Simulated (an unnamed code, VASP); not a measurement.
# W2N: VASP beside the unnamed code, part 2 of 2

Wanted: the spread between two codes on one cell, functional and k mesh. The cell is taken from a series of runs on this material, whose earlier steps may have relaxed, scaled, displaced or heated it; both programs get it as it stands.

VASP 6.6.1 and the unnamed code.

So far: Starting point; VASP: zone-centre phonons, PBE.

### 3. The unnamed code: zone-centre phonons, PBE

Level of this step: the unnamed code beside VASP: Kohn-Sham DFT, plane waves, PBE (unnamed code).

The unnamed code runs on its PAW soft_1 files.

The same cell, functional, mesh and smearing now go to the unnamed code, which takes its cutoff from its data sets.

Contents of input.yaml:

```yaml
crystal:
  lattice:
    - [2.7796736243, 0.0, 0.0]
    - [-1.3898368121, 2.4313406526, 0.0]
    - [0.0, 0.0, 29.6237063742]
  atoms:
    - { symbol: "N", position: [0.0, 0.0, 0.3375674831] }
    - { symbol: W, position: [0.3323399376, 0.6646798751, 0.3863384411] }
    - { symbol: W, position: [0.6676600624, 0.3353201249, 0.2887965251] }
  periodic: [true, true, false]
kpoints:
  mp_grid: { grid: [18, 18, 1] }
hamiltonian:
  xc: pbe
  pseudopotentials: { kind: paw, paw: { folder: soft_1 } }
scf:
  occupations: { method: methfessel_paxton, width: 0.2 }
output:
  eigenvalues: true
phonons:
  method: dfpt
```

On the command line:

```
dft run input.yaml --threads 4 --pin off --max-ram 16384MiB --backend cpu --events-out ev --progress --plain --runs-dir out
```

Numbers of over 12 decimals in the logs are rounded to 6 here.

The program printed:

```text
Warning: crystal.symmetry: narrowed to the stabiliser of the run's FFT grids — unitary ops 4 → 2. A phonons.method: dfpt run fills in the rows of the dynamical matrix that it does not solve by its symmetry operations, which is exact only for operations that map its FFT grids onto themselves: filled in by any other, the frequencies could depend on the order in which like atoms are typed, or, by more than the grids' own error, on where the crystal sits among the grids' points. Excluded: 2 operations. The run can therefore solve more perturbations, solve them on more k-points, or both, and cost more. [rest of the remark cut]
Engine: dft, aarch64-unknown-linux-gnu
Pseudopotentials: kind: paw
Pseudopotential: N, paw, valence charge 5, recommended cutoff 420 eV (normal), soft_1/N.paw
Pseudopotential: W, paw, valence charge 14, recommended cutoff 420 eV (normal), soft_1/W.paw
Functional definition: PBE
  parameter kappa = 0.804
  parameter beta = 0.066725
  exchange = pbe_x(kappa = kappa, mu = beta*pi^2/3)
  correlation = pbe_c(beta = beta)
Crystal: 3 atoms, lattice volume = 200.207 Å³
Basis set: ecut = 420 eV, 3951 PW (Γ), exchange–correlation on 40×40×400 points (8 copies of the dense FFT grid, shifted against one another)
Bands: 21, of which v1, the nominal top of the filled ones, is band 17 counted from 1 (16 counted from 0)
Symmetry: 4 space group operations
k-points: 91 of 324 (irreducible under 2 space group operations, time reversal used)
Non-local potential: N, projectors of the file, l = 0: 2, l = 1: 2, l = 2: 1
Non-local potential: W, projectors of the file, l = 0: 3, l = 1: 2, l = 2: 2, l = 3: 1
PAW form: soft (Blöchl's): semilocal exchange-correlation on the pseudo side does not see the compensation charge
PAW one-centre angular grid: N, 110 points (default); XC on 64 Gauss nodes
PAW one-centre angular grid: W, 590 points (default); XC on 64 Gauss nodes
Initial density: superposition of atomic densities (neutral atoms: chi_scale 0, normalization atom)
Initial wavefunctions: pseudopotential atomic-orbital guess
Functional: x = pbe(κ = 0.804, μ = 0.219515), c = pbe(β = 0.066725)
SCF iter   1: F=—  HF=-21154.826228 eV  |F-HF|=—  |Δ(HF+E_count)|=         —  Δρ=5.44e-2  dr2=7.93e0  ethr=3.10e-3  ⟨swp⟩=11.8  Hψ=15868  notcnv=0
preconditioner: auto → LDOS  [metal: Δε(μ)=0.036 eV  Ē_g=8.243 eV  σ=0.200 eV  W_gap=0.15  n_scr=18 (ndim 8)  ℏωp=10.8 eV  f_vac=0.738  D(μ)=2.00/eV (n_scr^D=12)  β→1.0]
SCF iter   2: F=—  HF=-21153.215002 eV  |F-HF|=—  |Δ(HF+E_count)|=    1.61e0  S|Δr|=    0.00e0  Δρ=2.63e-2  dr2=1.06e0  ethr=3.10e-3  ⟨swp⟩=4.2  Hψ=6325  notcnv=0  defer=22
SCF iter   3: F=—  HF=-21152.957472 eV  |F-HF|=—  |Δ(HF+E_count)|=   2.58e-1  S|Δr|=    0.00e0  Δρ=4.12e-3  dr2=3.55e-2  ethr=3.10e-3  ⟨swp⟩=3.2  Hψ=4890  notcnv=0
SCF iter   4: F=—  HF=-21152.961779 eV  |F-HF|=—  |Δ(HF+E_count)|=   4.31e-3  S|Δr|=    0.00e0  Δρ=1.62e-3  dr2=8.65e-3  ethr=1.08e-4  ⟨swp⟩=3.4  Hψ=4194  notcnv=0
SCF iter   5: F=—  HF=-21152.959851 eV  |F-HF|=—  |Δ(HF+E_count)|=   1.93e-3  S|Δr|=    0.00e0  Δρ=4.81e-4  dr2=2.94e-4  ethr=2.62e-5  ⟨swp⟩=3.7  Hψ=4369  notcnv=0
SCF iter   6: F=—  HF=-21152.960015 eV  |F-HF|=—  |Δ(HF+E_count)|=   1.64e-4  S|Δr|=    0.00e0  Δρ=1.67e-4  dr2=7.20e-5  ethr=8.91e-7  ⟨swp⟩=3.9  Hψ=4845  notcnv=0
SCF iter   7: F=—  HF=-21152.960007 eV  |F-HF|=—  |Δ(HF+E_count)|=   7.79e-6  S|Δr|=    0.00e0  Δρ=5.13e-5  dr2=6.83e-6  ethr=2.18e-7  ⟨swp⟩=3.9  Hψ=4052  notcnv=0
SCF iter   8: F=—  HF=-21152.960009 eV  |F-HF|=—  |Δ(HF+E_count)|=   2.09e-6  S|Δr|=    0.00e0  Δρ=1.14e-5  dr2=4.11e-7  ethr=2.07e-8  ⟨swp⟩=3.4  Hψ=4346  notcnv=0
SCF iter   9: F=—  HF=-21152.959987 eV  |F-HF|=—  |Δ(HF+E_count)|=   2.18e-5  S|Δr|=    0.00e0  Δρ=3.38e-6  dr2=3.18e-8  ethr=1.25e-9  ⟨swp⟩=4.2  Hψ=4141  notcnv=0
SCF iter  10: F=—  HF=-21152.959987 eV  |F-HF|=—  |Δ(HF+E_count)|=   1.75e-8  S|Δr|=    0.00e0  Δρ=5.79e-7  dr2=5.89e-10  ethr=9.64e-11  ⟨swp⟩=4.1  Hψ=4582  notcnv=0
SCF iter  11: F=—  HF=-21152.959987 eV  |F-HF|=—  |Δ(HF+E_count)|=   4.03e-9  S|Δr|=    0.00e0  Δρ=1.36e-7  dr2=2.63e-11  ethr=1.78e-12  ⟨swp⟩=4.6  Hψ=5354  notcnv=0
SCF iter  12: F=-21152.959987 eV  HF=-21152.959987 eV  |F-HF|=7.28e-12  |Δ(HF+E_count)|=  9.17e-10  S|Δr|=    0.00e0  Δρ=3.06e-8  dr2=1.81e-12  ethr=1.00e-12  ⟨swp⟩=15.6  Hψ=16351  notcnv=0
SCF 1 converged in 12 iterations: F = -21152.959987 eV  dr2 = 1.81e-12
  greatest PAW one-centre occupation: 0.999 electrons in one spin orbital (limit 2), on the W atom at site 2 (counted from 0), in its partial waves of l = 0
DFPT response loops at Γ: preconditioner auto → none (partly filled bands, converged f_vac=0.740); β = 0.50; Broyden in place of MSR1
SCF converged after 12 iterations
Stability not checked: this state was not tested for a lower state beside it, because cold or Methfessel-Paxton smearing, or corrected tetrahedra, fill the levels in a way that the test cannot read (fill_not_monotonic; see scf.lower_state_search)
Free energy (F): -21152.959987 eV
Harris-Foulkes:  -21152.959987 eV  (|F-HF|=7.28e-12)
Internal energy: -21152.961591 eV  (E = F + TS)
E sigma→0 (E₀):  -21152.960388 eV
Entropy (-TS):   0.001604 eV (0.535 meV/atom)
Fermi energy:    -5.281135 eV
--- Per-component energies (eV) ---
  E_band       = -1032.528980
  E_kinetic    = 969.006139
  E_local      = -85589.731111  (includes V_loc(G=0)·N_el)
  E_nonlocal   = -15.232140
  E_hartree    = 42240.730282
  E_xc         = -591.573883
  E_vxc        = -533.757721  (∫ρ·V_xc dr)
  E_paw        = -17283.283167  (= ΣΔE_a)
  E_vpaw       = -344.275662  (= ΣTr[D̂ρ^β])
  E_aug_tail   = 0.001108  (compensation charges beyond the density's cutoff)
  E_ewald      = 39117.121180
  E_smearing   = 0.001604  (= −TS)
  E_closure    = 0.000000  (closes the sum)
  Σ components = -21152.959987   (vs F -21152.959987, Δ=0.00e0)
--- Band table (eV; the first three rows and the last of 91) ---
  k-point 0: bands = [... 13 lower, -6.7092, -6.5463, -6.4186, -6.3280, -6.1907, -4.7060, -4.5190, -3.7439]
  k-point 1: bands = [... 13 lower, -6.9565, -6.6148, -6.5591, -6.0752, -6.0132, -4.8527, -4.5606, -3.5918]
  k-point 2: bands = [... 13 lower, -7.5346, -6.7668, -6.4446, -5.7833, -5.7333, -5.0637, -4.5801, -3.4325]
  k-point 90: bands = [... 13 lower, -7.2780, -7.0637, -6.5970, -5.0913, -4.0597, -3.6205, -2.2235, -2.0312]
--- Phonons (Γ-DFPT): 9 representative perturbations + reference, on 91 of 324 k-points (Σ response iterations 48) ---
  ASR residual: 6.490e-5 → 0.000e0 eV/Å²; symmetrization residual: 7.498e-6 eV/Å²
  The last average, over the group as it would stand without the narrowing to the FFT grids, took up to 3.176e-6 eV/Å² of the zone centre's force constants
  ASR residual per site (eV/Å²): 6.49e-5 5.69e-5 5.60e-5
  Γ frequencies (cm⁻¹): 0.00 0.00 0.00 85.66 89.02 142.43 295.57 298.09 579.54
  non-analytic LO–TO correction: not included (Born effective charges unavailable; polar crystals: no LO–TO splitting at Γ)
```

The job ended after 2.5 min (4 threads of Arm Neoverse V1, shared host; peak memory 1.3 GiB).

The column dr2 measures how far the density is from self-consistency, as an energy; F and HF (Harris–Foulkes) agree once it is small.

### 4. Comparison

Known differences besides the potentials themselves: the unnamed code cuts the interaction across the vacuum, VASP repeats the sheet with a dipole correction (LDIPOL); the data sets hold 33 valence electrons in the unnamed code (on its PAW soft_1 files) and 17 in VASP; the cutoff is 420 eV in the unnamed code and 600 eV in VASP. Total energies have different zeros and are not compared.

Compared:

```csv
quantity,unnamed code,VASP,difference
frequency 1 of the sorted lists (cm⁻¹),0.0,-39.1,+39.1
```

That frequency is where the two lists differ most. Here are all the zone-centre modes by rising frequency (cm⁻¹; imaginary ones negative). Three are rigid translations and should lie at zero:

```csv
program,modes
unnamed code,"0.0, 0.0, 0.0, 85.7, 89.0, 142.4, 295.6, 298.1, 579.5"
VASP,"-39.1, -0.1, -0.1, 88.0, 91.0, 144.5, 309.4, 310.8, 544.9"
```

Not compared: the zone-centre modes one by one (VASP has an acoustic mode far from zero). Where the cell holds vacuum, a pressure given here is an average over it and none of the material.

### 5. What came out

| Property | Result |
| --- | --- |
| difference in frequency 1 of the sorted lists (zone-centre phonons, PBE) | 39 cm⁻¹ |

What this shows: The difference in frequency 1 of the sorted lists is 39 cm⁻¹ (zone-centre phonons, PBE). The data sets hold unlike numbers of valence electrons (33 in the unnamed code and 17 in VASP), so part of the differences may come from the potentials. What causes the difference of the zone-centre phonons, PBE pair stays open here. Such differences can come from data sets, numerical settings and the points named under the comparisons, not from the functional's error against experiment.

### Going back: the dipole correction in a response run

The run discussed here is from an earlier part, so its input isn't shown above.

The input of VASP's phonon run of W2N at PBE combines linear response (IBRION = 8) with the dipole correction (LDIPOL). VASP doesn't warn of that, but in this version the combination can spoil the modes that move atoms along the normal. The modes show it: a free slab can be moved in any direction at no cost, so three of them must be zero, yet only two lie within 10 cm⁻¹ of zero.

The rerun leaves the dipole correction out. Changes to INCAR:

```diff
-LDIPOL = .TRUE.
-IDIPOL = 3
-DIPOL = 0.5 0.5 0.338
-LVHAR = .TRUE.
-KPAR = 2
+KPAR = 16
```

KPAR shares the k points among the ranks. The runs of the test:

| run | LDIPOL |
| --- | --- |
| first run | on |
| rerun | off |
| finite displacements | on |

The modes in cm⁻¹, with imaginary ones negative and each column sorted, so that a row need not be the same vibration throughout:

| no. | first run | rerun | finite displacements | unnamed code, unchanged |
| --- | --- | --- | --- | --- |
| 1 | -39.1 | -0.2 | -0.1 | 0.0 |
| 2 | -0.1 | -0.1 | 0.0 | 0.0 |
| 3 | -0.1 | -0.1 | 0.0 | 0.0 |
| 4 | 88.0 | 88.0 | 87.9 | 85.7 |
| 5 | 91.0 | 91.0 | 91.0 | 89.0 |
| 6 | 144.5 | 144.5 | 144.6 | 142.4 |
| 7 | 309.4 | 309.4 | 309.0 | 295.6 |
| 8 | 310.8 | 310.8 | 310.6 | 298.1 |
| 9 | 544.9 | 594.5 | 594.6 | 579.5 |

Finite displacements (IBRION = 6) are an independent check, and do work with the dipole correction. Row by row, the rerun and that check differ by at most 0.4 cm⁻¹. The first run was on 2 MPI ranks of AMD EPYC 7R43 (Zen 3), shared host. The new runs used another build of VASP 6.6.1, on 16 MPI ranks of AMD EPYC (Zen 5) in a virtual machine, shared host.

Row by row, the first run and the rerun differ most at no. 1 (-39.1 against -0.2 cm⁻¹) and no. 9 (544.9 against 594.5 cm⁻¹). Row by row, the rerun and the unnamed code differ most at no. 7 (309.4 against 295.6 cm⁻¹), no. 8 (310.8 against 298.1 cm⁻¹) and no. 9 (594.5 against 579.5 cm⁻¹). The new values replace the first ones. The other numbers above are still those of the first settings.

[Lines on the potential files, build, host, timing and source positions are cut from VASP's logs without a mark.]

[Logs are printed without paths, hosts, clocks, repeated set-up lines and the standing remarks that a program may print on its own settings, such as how far it seeks lower states.]

[Hosts, paths, dates, database ids (printed as entryN), source tags and the programs' standing remarks are cut or masked in the printed files.]

[VASP runs that did not converge can be left out without a line of their own.]
